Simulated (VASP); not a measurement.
Crystal: Rh (an interface model).

```xyz
12
Lattice="2.7076 0.0000 0.0000 -1.3538 2.3449 0.0000 0.0000 0.0000 26.5492" Properties=species:S:1:pos:R:3 pbc="T T T"
Rh   -1.3538    2.3449    0.0000
Rh    0.0000    1.5633    2.2184
Rh    1.3538    0.7816    4.4229
Rh    2.7076    0.0000    6.6373
Rh    0.0000    1.5633    8.8517
Rh    1.3538    0.7816   11.0562
Rh    2.7076    0.0000   13.2746
Rh    1.3538    0.7816   15.4929
Rh    0.0000    1.5633   17.6975
Rh    2.7076    0.0000   19.9119
Rh    1.3538    0.7816   22.1262
Rh    0.0000    1.5633   24.3308
```

The cell was built by a generator and needn't be a form met in nature.

Program: VASP 6.6.1. Alike in all runs: task single point; potentials or basis VASP PAW PBE potentials, release 64 (Rh_pv); no spin polarisation; cell as given; k mesh 20 × 20 × 3; cutoff (eV) 520.

**Question.** Order these runs on this cell by their pressure, lowest first.
A. level PBE; smearing methfessel-paxton 0.1 eV
B. level PBE; smearing gaussian 0.6 eV
C. level PBE+D3(BJ); smearing methfessel-paxton 0.1 eV

**Answer.** C (-7.4 GPa), A (0.1 GPa), B (2.7 GPa).

Wall-clock times with 12 atoms in the input: PBE+D3(BJ) single point, 7.5 min; PBE single point (2 runs), 7.5 to 7.8 min each. They ran on 4 MPI ranks of Intel Xeon Platinum 8375C (Ice Lake). Launch command: `mpirun -np 4 vasp_std > vasp.out`. The times give a sense of scale, and aren't a controlled comparison. The hosts were shared with other jobs.

Refining the calculation:

The output of one of the VASP runs behind these results (Rh, PBE, 20×20×3 mesh) holds a warning:

```
Your highest band is occupied at some k-points! Unless you are
performing a calculation for an insulator or semiconductor, without
unoccupied bands, you have included TOO FEW BANDS!! Please increase
the parameter NBANDS in file INCAR to ensure that the highest band
is unoccupied at all k-points. It is always recommended to include
a few unoccupied bands to accelerate the convergence of
molecular-dynamics runs (even for insulators or semiconductors),
since the presence of unoccupied bands improves wavefunction
prediction and helps to suppress 'band-crossings'.
```

With 108 bands the highest one wasn't always empty. A run without an empty band can't tell whether further states should be occupied, and if they should, its results are off.

The run was repeated with this line in the INCAR, all else as before:

```
NBANDS = 152
```

The warning no longer appears.

|  | first run | second run |
| --- | --- | --- |
| pressure (GPa) | 2.72 | 2.72 |

Here the values hardly move, which could only be known by checking.

Both runs used VASP 6.6.1, the later one in a build with local bug fixes. The second took 30 min on one core of an Intel Xeon 6975P-C, on a shared host.
